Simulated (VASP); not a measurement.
The system is ZrPdSe3.

```xyz
5
Lattice="4.7164 0.0000 0.0000 0.0000 4.7164 0.0000 0.0000 0.0000 4.7164" Properties=species:S:1:pos:R:3 pbc="T T T"
Zr    0.0000    0.0000    0.0000
Pd    2.3582    2.3582    2.3582
Se    0.0000    2.3582    2.3582
Se    2.3582    2.3582    0.0000
Se    2.3582    0.0000    2.3582
```

The cell was built from a structure type or drawn by symmetry, and may not be a known phase.

```yaml
Program: VASP 6.6.1
Task: relaxation of cell and atoms
Functional: PBE
Potentials_or_basis: VASP PAW PBE potentials, release 64 (Zr_sv, Pd, Se)
Cutoff: 500 eV
k_mesh: 4 × 4 × 4
Occupations: gaussian, width 0.1 eV
Spin: no spin polarisation
```

At the start: pressure 9.0 GPa; volume 20.98 Å³/atom.

How do energy, volume and symmetry change on relaxing?

Over 3 steps the energy falls by 49.4 meV/atom and the volume is 22.91 Å³/atom (+9.2 %); space group Pm-3m (No. 221, to 0.1 Å) before and after.

The path:
```
step  energy change (eV)  largest force (eV/Å)  pressure (GPa)  volume (Å³)
   1              0.0000                0.0000            9.04       104.91
   2             -0.0678                0.0000           -5.60       123.93
   3             -0.2470                0.0000           -0.07       114.53
```

Final structure:
```
Zr Pd Se
1.0
     4.85626    0.00000    0.00000
     0.00000    4.85626    0.00000
     0.00000    0.00000    4.85626
Zr Pd Se
1 1 3
Direct
  0.00000 0.00000 0.00000
  0.50000 0.50000 0.50000
  0.00000 0.50000 0.50000
  0.50000 0.50000 0.00000
  0.50000 0.00000 0.50000
```

Caveat: the highest band isn't always empty, so the run may have too few bands.

The PBE cell relaxation behind this (5 atoms in its input) needed 82 s on one MPI rank of AMD EPYC 7R13 (Zen 3). The command was `mpirun -np 1 vasp_std > vasp.out`. The host was shared with other jobs, which can slow a run.

A closer look at the VASP input:

The output of the VASP run above holds a warning:

```
Your highest band is occupied at some k-points! Unless you are
performing a calculation for an insulator or semiconductor, without
unoccupied bands, you have included TOO FEW BANDS!! Please increase
the parameter NBANDS in file INCAR to ensure that the highest band
is unoccupied at all k-points. It is always recommended to include
a few unoccupied bands to accelerate the convergence of
molecular-dynamics runs (even for insulators or semiconductors),
since the presence of unoccupied bands improves wavefunction
prediction and helps to suppress 'band-crossings'.
```

With 24 bands the highest one wasn't always empty. A run without an empty band can't tell whether further states should be occupied, and if they should, its results are off.

So the calculation was run again with this line in the INCAR, and nothing else changed:

```
NBANDS = 34
```

The warning no longer appears.

|  | first run | second run |
| --- | --- | --- |
| relaxed volume per atom (Å³) | 22.91 | 22.90 |
| relaxed length of the first cell vector (Å) | 4.856 | 4.856 |

Here the values hardly move, which could only be known by checking. The table's cell vectors are those of the input file, which needn't be the axes named or drawn above.

Both runs used VASP 6.6.1, the later one in a build with local bug fixes. The second took 97 s on one core of an Intel Xeon Platinum 8375C, on a shared host.
